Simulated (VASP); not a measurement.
# CuI (Marshite): how numerical settings change the zone-centre modes, part 2 of 2

How far do the zone-centre frequencies of CuI (Marshite) depend on the numerical settings? The starting structure is a measured crystal structure from the Crystallography Open Database.

VASP 6.6.1.

Results so far: reference T2 156.3 cm⁻¹.

The database entry behind the starting cell differs from later determinations by our own check (about 0.15 % long (mineral sample)), so it need not match the best structure at ambient conditions.

### Step 3. Modes with a 4×4×4 mesh

Level of this step: LDA; plane waves and PAW (I, Cu) (VASP).

Against step 2 the input has a 4×4×4 mesh.

INCAR

```
SYSTEM = CuI
PREC = Accurate
ENCUT = 450
EDIFF = 1E-08
NELM = 100
ISMEAR = 0
SIGMA = 0.03
LREAL = .FALSE.
ALGO = Normal
GGA = CA
NBANDS = 15
LORBIT = 11
LWAVE = .FALSE.
LCHARG = .FALSE.
KPAR = 2
IBRION = 8
LEPSILON = .TRUE.
ISIF = 2
```

POSCAR

```
CuI
1.0
    0.0000000000      2.9309762125      2.9309762125
    2.9309762125      0.0000000000      2.9309762125
    2.9309762125      2.9309762125      0.0000000000
I Cu
1 1
Direct
    0.0000000000      0.0000000000      0.0000000000
    0.7500000000      0.7500000000      0.7500000000
```

KPOINTS

```
Automatic mesh
0
Gamma
4 4 4
0 0 0
```

Potentials, in the order of the species: I and Cu (LDA family, release 64).

Launch:

```console
$ mpirun -np 2 vasp_std
```

What it wrote:

```text
[... set-up lines as in an earlier step ...]
 entering main loop
       N       E                     dE             d eps       ncg     rms          rms(c)
DAV:   1     0.895747949175E+02    0.89575E+02   -0.70477E+03   240   0.121E+03
DAV:   2    -0.126592949806E+01   -0.90841E+02   -0.84762E+02   240   0.232E+02
DAV:   3    -0.711082982910E+01   -0.58449E+01   -0.57287E+01   331   0.624E+01
DAV:   4    -0.727044432398E+01   -0.15961E+00   -0.15952E+00   268   0.966E+00
[...]
DAV:  15    -0.694783840262E+01    0.43456E-07   -0.47302E-07   367   0.146E-02    0.523E-03
DAV:  16    -0.694783838732E+01    0.15305E-07   -0.50232E-08   340   0.435E-03    0.754E-04
DAV:  17    -0.694783838475E+01    0.25643E-08   -0.44391E-09   169   0.231E-03
   1 F= -.69478384E+01 E0= -.69478384E+01  d E =-.682186E-13
 Linear response reoptimize wavefunctions to high precision
DAV:   1    -0.694783838464E+01    0.11232E-09   -0.33195E-09   286   0.101E-03
DAV:   2    -0.694783838454E+01    0.10095E-09   -0.85538E-10   148   0.286E-04
[...]
RMM:  16    -0.781661287830E-01   -0.43233E-08    0.13756E-08   862   0.599E-06    0.342E-06
 first order change of Fermi-energy   0.28314E-03
 force on displaced ion       1 direction 1 :  -3.754  -0.000  -0.000
 Born effective charge ion    1 direction 1 :  -1.969   0.000   0.000
 Linear response progress:
  Degree of freedom:   2/  2
       N       E                     dE             d eps       ncg     rms          rms(c)
RMM:   1    -0.246958376933E+00   -0.24696E+00   -0.12774E-01   775   0.511E+00
RMM:   2    -0.247008932576E+00   -0.50556E-04   -0.81892E-03   752   0.108E+00    0.837E-02
RMM:   3    -0.247362446638E+00   -0.35351E-03   -0.10314E-03   848   0.261E-01    0.516E-02
RMM:   4    -0.247704313700E+00   -0.34187E-03   -0.10459E-04   899   0.792E-02    0.522E-03
[...]
RMM:  13    -0.247686649504E+00   -0.24541E-07    0.49655E-10   925   0.112E-05    0.628E-06
RMM:  14    -0.247686661067E+00   -0.11564E-07    0.29388E-10   888   0.609E-06    0.766E-07
RMM:  15    -0.247686653567E+00    0.75008E-08    0.36191E-10   738   0.433E-06    0.571E-07
 first order change of Fermi-energy   0.13669E-04
 force on displaced ion       2 direction 1 :  -3.797  -0.000  -0.000
 Born effective charge ion    2 direction 1 :   1.291   0.000   0.000
 Born effective charges drift removed
 Linear response finished
```

Run time: 91 s. Hardware: 2 MPI ranks of AMD EPYC 7R43, shared host; peak memory 0.3 GiB.

Parts of OUTCAR (step 3):

```text
  Total        0.1037508      0.1037508      0.1037508      0.0000000      0.0000000     -0.0000000
  in kB        3.3009222      3.3009222      3.3009222      0.0000000      0.0000000     -0.0000000
  external PRESSURE =       3.3009222 kB  Pullay stress =       0.0000000 kB

 POSITION                                       TOTAL-FORCE (eV/Angst)
 -----------------------------------------------------------------------------------
      0.00000      0.00000      0.00000        -0.000000     -0.000000     -0.000000
      4.39646      4.39646      4.39646         0.000000      0.000000      0.000000
 -----------------------------------------------------------------------------------
    total drift:                               -0.000000     -0.000000     -0.000000

 MACROSCOPIC STATIC DIELECTRIC TENSOR (including local field effects in DFT)
 ------------------------------------------------------
          10.401347    -0.000000    -0.000000
           0.000000    10.401347    -0.000000
           0.000000    -0.000000    10.401347
 ------------------------------------------------------

 MACROSCOPIC STATIC DIELECTRIC TENSOR IONIC CONTRIBUTION
 ------------------------------------------------------
           2.531498     0.000000    -0.000000
           0.000000     2.531498    -0.000000
          -0.000000    -0.000000     2.531498
 ------------------------------------------------------

[... 1 part as in an earlier step ...]

[... 1 further part left out ...]
```

With a 4×4×4 mesh the mode is T2 155.9 cm⁻¹, -0.4 cm⁻¹ from the reference.

### Step 4. Modes with a cutoff of 300 eV

Against step 2 the input has ENCUT = 300.

INCAR, as its differences from that of step 3:

```diff
@@ -2,3 +2,3 @@
 PREC = Accurate
-ENCUT = 450
+ENCUT = 300
 EDIFF = 1E-08
```

POSCAR is that of step 3.

KPOINTS

```
Automatic mesh
0
Gamma
6 6 6
0 0 0
```

Launch:

```console
$ mpirun -np 2 vasp_std
```

What it wrote:

```text
[... set-up lines as in an earlier step ...]
 entering main loop
       N       E                     dE             d eps       ncg     rms          rms(c)
DAV:   1     0.751979403366E+02    0.75198E+02   -0.53250E+03   480   0.828E+02
DAV:   2    -0.337108883292E+01   -0.78569E+02   -0.71898E+02   501   0.198E+02
DAV:   3    -0.722034823651E+01   -0.38493E+01   -0.38078E+01   648   0.477E+01
DAV:   4    -0.732055820045E+01   -0.10021E+00   -0.10019E+00   536   0.772E+00
[...]
DAV:  15    -0.699369817499E+01    0.22270E-06   -0.71155E-07   760   0.220E-02    0.491E-03
DAV:  16    -0.699369815298E+01    0.22003E-07   -0.16762E-07   682   0.122E-02    0.695E-04
DAV:  17    -0.699369815344E+01   -0.45293E-09   -0.17076E-08   388   0.186E-03
   1 F= -.69936982E+01 E0= -.69936982E+01  d E =-.858876E-24
 Linear response reoptimize wavefunctions to high precision
DAV:   1    -0.699369815328E+01    0.15871E-09   -0.55818E-09   646   0.145E-03
DAV:   2    -0.699369815328E+01   -0.72760E-11   -0.55602E-10   303   0.157E-04
 Linear response G [H, r] |phi>, progress :
  Direction:   1
[...]
RMM:  14    -0.777082556566E-01   -0.29331E-09   -0.90574E-09  2458   0.130E-05    0.398E-06
 first order change of Fermi-energy   0.43146E-03
 force on displaced ion       1 direction 1 :  -3.784  -0.000  -0.000
 Born effective charge ion    1 direction 1 :  -1.143   0.000   0.000
 Linear response progress:
  Degree of freedom:   2/  2
       N       E                     dE             d eps       ncg     rms          rms(c)
RMM:   1    -0.247557493899E+00   -0.24756E+00   -0.12910E-01  1955   0.472E+00
RMM:   2    -0.246989074217E+00    0.56842E-03   -0.79150E-03  1901   0.997E-01    0.878E-02
RMM:   3    -0.247289045202E+00   -0.29997E-03   -0.90981E-04  2181   0.227E-01    0.511E-02
RMM:   4    -0.247589691053E+00   -0.30065E-03   -0.88393E-05  2280   0.708E-02    0.505E-03
[...]
RMM:  12    -0.247594046451E+00   -0.31958E-07    0.13044E-09  2415   0.404E-05    0.484E-06
RMM:  13    -0.247594082341E+00   -0.35890E-07   -0.69062E-10  2392   0.260E-05    0.451E-06
RMM:  14    -0.247594087620E+00   -0.52795E-08    0.21996E-09  2313   0.222E-05    0.173E-06
 first order change of Fermi-energy  -0.52396E-04
 force on displaced ion       2 direction 1 :  -3.808  -0.000  -0.000
 Born effective charge ion    2 direction 1 :   1.033   0.000   0.000
 Born effective charges drift removed
 Linear response finished
```

Wall time 91 s (2 MPI ranks); peak memory 0.25 GiB; 3 min of CPU time.

Parts of OUTCAR (step 4):

```text
  Total       -0.1506037     -0.1506037     -0.1506037     -0.0000000      0.0000000      0.0000000
  in kB       -4.7915863     -4.7915863     -4.7915863     -0.0000000      0.0000000      0.0000000
  external PRESSURE =      -4.7915863 kB  Pullay stress =       0.0000000 kB

 POSITION                                       TOTAL-FORCE (eV/Angst)
 -----------------------------------------------------------------------------------
      0.00000      0.00000      0.00000         0.000000      0.000000      0.000000
      4.39646      4.39646      4.39646        -0.000000     -0.000000     -0.000000
 -----------------------------------------------------------------------------------
    total drift:                               -0.000003     -0.000003     -0.000003

 MACROSCOPIC STATIC DIELECTRIC TENSOR (including local field effects in DFT)
 ------------------------------------------------------
           7.591963    -0.000000    -0.000000
          -0.000000     7.591963    -0.000000
           0.000000    -0.000000     7.591963
 ------------------------------------------------------

 MACROSCOPIC STATIC DIELECTRIC TENSOR IONIC CONTRIBUTION
 ------------------------------------------------------
           1.121907     0.000000     0.000000
           0.000000     1.121907     0.000000
           0.000000     0.000000     1.121907
 ------------------------------------------------------

[... 1 part as in an earlier step ...]

[... 1 further part left out ...]
```

With a cutoff of 300 eV the mode is T2 156.2 cm⁻¹, -0.1 cm⁻¹ from the reference.

### Step 5. Modes with an 8×8×8 mesh

Against step 2 the input has an 8×8×8 mesh.

INCAR, as its differences from that of step 4:

```diff
@@ -2,3 +2,3 @@
 PREC = Accurate
-ENCUT = 300
+ENCUT = 450
 EDIFF = 1E-08
```

POSCAR is that of step 4.

KPOINTS

```
Automatic mesh
0
Gamma
8 8 8
0 0 0
```

Launch:

```console
$ mpirun -np 2 vasp_std
```

What it wrote:

```text
[... set-up lines as in an earlier step ...]
 entering main loop
       N       E                     dE             d eps       ncg     rms          rms(c)
DAV:   1     0.901952257968E+02    0.90195E+02   -0.70187E+03   870   0.118E+03
DAV:   2    -0.164537878093E+01   -0.91841E+02   -0.84840E+02   933   0.233E+02
DAV:   3    -0.716758894923E+01   -0.55222E+01   -0.54367E+01  1151   0.614E+01
DAV:   4    -0.732225540449E+01   -0.15467E+00   -0.15459E+00  1055   0.963E+00
[...]
DAV:  15    -0.699589185896E+01    0.18351E-06   -0.98675E-07  1342   0.285E-02    0.104E-03
DAV:  16    -0.699589187276E+01   -0.13801E-07   -0.10256E-07  1361   0.555E-03    0.173E-03
DAV:  17    -0.699589186408E+01    0.86793E-08   -0.19424E-08   779   0.500E-03
   1 F= -.69958919E+01 E0= -.69958919E+01  d E =-.633780E-12
 Linear response reoptimize wavefunctions to high precision
DAV:   1    -0.699589186412E+01   -0.39108E-10   -0.58139E-09  1158   0.117E-03
DAV:   2    -0.699589186412E+01    0.63665E-11   -0.38587E-10   554   0.135E-04
 Linear response G [H, r] |phi>, progress :
  Direction:   1
[...]
RMM:  18    -0.779330386113E-01    0.50037E-08   -0.67139E-10  2088   0.259E-06    0.215E-08
 first order change of Fermi-energy   0.64260E-03
 force on displaced ion       1 direction 1 :  -3.780   0.000   0.000
 Born effective charge ion    1 direction 1 :  -0.997   0.000   0.000
 Linear response progress:
  Degree of freedom:   2/  2
       N       E                     dE             d eps       ncg     rms          rms(c)
RMM:   1    -0.246923718860E+00   -0.24692E+00   -0.12777E-01  4040   0.512E+00
RMM:   2    -0.246965268443E+00   -0.41550E-04   -0.83516E-03  3941   0.108E+00    0.860E-02
RMM:   3    -0.247316785965E+00   -0.35152E-03   -0.10682E-03  4459   0.261E-01    0.517E-02
RMM:   4    -0.247645502611E+00   -0.32872E-03   -0.10168E-04  4733   0.792E-02    0.515E-03
[...]
RMM:  13    -0.247633042470E+00   -0.25797E-07    0.55045E-10  4934   0.121E-05    0.360E-06
RMM:  14    -0.247633023963E+00    0.18507E-07    0.62742E-10  4993   0.763E-06    0.393E-06
RMM:  15    -0.247633028135E+00   -0.41721E-08    0.83633E-10  4091   0.386E-06    0.148E-06
 first order change of Fermi-energy  -0.44305E-03
 force on displaced ion       2 direction 1 :  -3.823   0.000   0.000
 Born effective charge ion    2 direction 1 :   0.973   0.000   0.000
 Born effective charges drift removed
 Linear response finished
```

It took 6.2 min on 2 MPI ranks; peak memory 0.5 GiB; 12 min of CPU time.

OUTCAR, selected parts (step 5):

```text
  Total       -0.0120461     -0.0120461     -0.0120461      0.0000000     -0.0000000      0.0000000
  in kB       -0.3832559     -0.3832559     -0.3832559      0.0000000     -0.0000000      0.0000000
  external PRESSURE =      -0.3832559 kB  Pullay stress =       0.0000000 kB

 MACROSCOPIC STATIC DIELECTRIC TENSOR (including local field effects in DFT)
 ------------------------------------------------------
           6.971562     0.000000    -0.000000
           0.000000     6.971562    -0.000000
          -0.000000     0.000000     6.971562
 ------------------------------------------------------

 MACROSCOPIC STATIC DIELECTRIC TENSOR IONIC CONTRIBUTION
 ------------------------------------------------------
           0.917139    -0.000000     0.000000
          -0.000000     0.917139    -0.000000
           0.000000    -0.000000     0.917139
 ------------------------------------------------------

[... 2 parts as in an earlier step ...]

[... 1 further part left out ...]
```

The log as kept lacks single lines of electronic cycles.

With an 8×8×8 mesh the mode is T2 156.4 cm⁻¹, +0.1 cm⁻¹ from the reference.

### Step 6. Modes with finite displacements

Against step 2 the input has IBRION = 6, NFREE = 2, POTIM = 0.015 and no LEPSILON (also changed: NSW).

INCAR, as its differences from that of step 5:

```diff
@@ -15,4 +15,6 @@
 KPAR = 2
-IBRION = 8
-LEPSILON = .TRUE.
+IBRION = 6
+NFREE = 2
+POTIM = 0.015
+NSW = 1
 ISIF = 2
```

POSCAR is that of step 5.

KPOINTS

```
Automatic mesh
0
Gamma
6 6 6
0 0 0
```

Launch:

```console
$ mpirun -np 2 vasp_std
```

What it wrote:

```text
[... set-up lines as in an earlier step ...]
 entering main loop
       N       E                     dE             d eps       ncg     rms          rms(c)
[... 17 cycles as in an earlier step ...]
   1 F= -.69924254E+01 E0= -.69924254E+01  d E =-.112123E-23
[...]
2 F= -.69920010E+01 E0= -.69920010E+01  d E =-.495931E-23
[...]
3 F= -.69920010E+01 E0= -.69920010E+01  d E =-.499897E-23
[...]
4 F= -.69920016E+01 E0= -.69920016E+01  d E =-.501888E-23
[...]
5 F= -.69920016E+01 E0= -.69920016E+01  d E =-.506033E-23
 Finite differences progress:
  Degree of freedom:   2/  2
  Displacement:        2/  2
  Total:               4/  4
```

Elapsed: 51 s, on 2 MPI ranks; peak memory 0.29 GiB.

Parts of OUTCAR (step 6):

```text
  Total       -0.0027680     -0.0013885     -0.0013885      0.0000000     -0.0780690      0.0000000
  in kB       -0.0880671     -0.0441758     -0.0441758      0.0000000     -2.4838338      0.0000000
  external PRESSURE =      -0.0588063 kB  Pullay stress =       0.0000000 kB

 POSITION                                       TOTAL-FORCE (eV/Angst)
 -----------------------------------------------------------------------------------
      0.00000      0.00000      0.00000        -0.056355      0.000000      0.000000
      4.38146      4.39646      4.39646         0.056355      0.000000      0.000000
 -----------------------------------------------------------------------------------
    total drift:                               -0.000696     -0.000002     -0.000002

  FREE ENERGIE OF THE ION-ELECTRON SYSTEM (eV)
  ---------------------------------------------------
  free  energy   TOTEN  =        -6.9920016230 eV

  energy  without entropy=       -6.9920016230  energy(sigma->0) =       -6.99200162

[... 2 parts as in an earlier step ...]

[... 1 further part left out ...]
[key lines of the parts left out:]
E-fermi :   5.5498
```

The last energy, forces and stress in OUTCAR belong to the last displaced cell, not to that of POSCAR.

With finite displacements the mode is T2 155.5 cm⁻¹, -0.8 cm⁻¹ from the reference.

### Step 7. Comparison

| run | T2 | method | core minutes |
| --- | --- | --- | --- |
| reference | 156.3 | perturbation theory | 6.6 |
| a 4×4×4 mesh | 155.9 | perturbation theory | 3.03 |
| a cutoff of 300 eV | 156.2 | perturbation theory | 3.03 |
| an 8×8×8 mesh | 156.4 | perturbation theory | 12.3 |
| finite displacements | 155.5 | finite displacements | 1.7 |

Modes are in cm⁻¹, degenerate ones as one, matched between runs by symmetry and order. A number in brackets counts the listed modes of one symmetry from the lowest. The symmetry labels come from an automatic analysis and can be wrong where levels nearly coincide. Core minutes are wall time times ranks of the run shown, on a shared host.

### Step 8. What came out

```json
{
 "T2, reference": "156.3 cm⁻¹",
 "T2, a 4×4×4 mesh": "155.9 cm⁻¹",
 "T2, a cutoff of 300 eV": "156.2 cm⁻¹",
 "T2, an 8×8×8 mesh": "156.4 cm⁻¹",
 "T2, finite displacements": "155.5 cm⁻¹"
}
```

**Reading.** The largest change comes with finite displacements: -0.8 cm⁻¹ in T2. On finer settings the modes change by up to +0.1 cm⁻¹ in T2 with an 8×8×8 mesh. Other changes move the modes by more: -0.4 cm⁻¹ in T2 with a 4×4×4 mesh and -0.8 cm⁻¹ in T2 with finite displacements. The dielectric constants and Born charges in the logs aren't compared here; at a small gap they can be far off, and in a run without a gap they mean nothing. The frequencies are harmonic, and the splitting of polar modes by their long-range field is left out. Further runs on this material are not shown.

### A fault in the set-up: too coarse a k mesh for the dielectric tensor

The dielectric tensor of the phonon run in step 3 comes from a 4×4×4 mesh. It converges far more slowly with the k mesh than the energy does, because the transitions with the least energy weigh most and often lie in a small part of the zone. VASP doesn't warn of that, so only denser meshes can show it.

The rerun has a denser mesh (without the modes, to save time). It turns LASPH on too, which matters little in the LDA. Changes to INCAR:

```diff
-IBRION = 8
+LASPH = .TRUE.
```

KPOINTS:

```
Automatic mesh
0
Gamma
16 16 16
0 0 0
```

VASP rounds the bands to 16 for these ranks. Before and after:

| run | k mesh | ε∞ xx | wall time |
| --- | --- | --- | --- |
| first run | 4×4×4 | 10.401 | 91 s |
| the same again | 4×4×4 | 10.401 | 20 s |
| test | 6×6×6 | 7.589 | 24 s |
| test | 8×8×8 | 6.972 | 38 s |
| test | 12×12×12 | 6.748 | 90 s |
| rerun | 16×16×16 | 6.723 | 3.3 min |

The last step of the series changes these results by at most 0.026 in ε∞, which is about how well the rerun is converged in this setting. The first run was on 2 MPI ranks of AMD EPYC 7R43 (Zen 3), shared host. The new runs used another build of VASP 6.6.1, on 16 MPI ranks of AMD EPYC (Zen 3) in a virtual machine, shared host.

The same test was made on these other runs of the study:

| run | quantity | first | rerun | wall time, on various hosts |
| --- | --- | --- | --- | --- |
| LDA phonon run, 6×6×6 mesh (step 4), rerun on 18×18×18, with LASPH turned on too | ε∞ xx | 7.592 | 6.722 | 91 s (2 ranks) → 2.1 min (16 ranks) |
| LDA phonon run, 8×8×8 mesh (step 5), rerun on 16×16×16, with LASPH turned on too | ε∞ xx | 6.972 | 6.723 | 6.2 min (2 ranks) → 2.7 min (16 ranks) |

ε∞ xx goes from 10.401 to 6.723 (-35.4 %). The new values replace the first ones. Whatever else rests on the first run is still printed as it gave it, and may be off too.

[Lines on the potential files, build, host, timing and source positions are cut from VASP's logs without a mark.]

[Logs are printed without paths, hosts, clocks, repeated set-up lines and the standing remarks that a program may print on its own settings, such as how far it seeks lower states.]

[Hosts, paths, dates, database ids (printed as entryN), source tags and the programs' standing remarks are cut or masked in the printed files.]
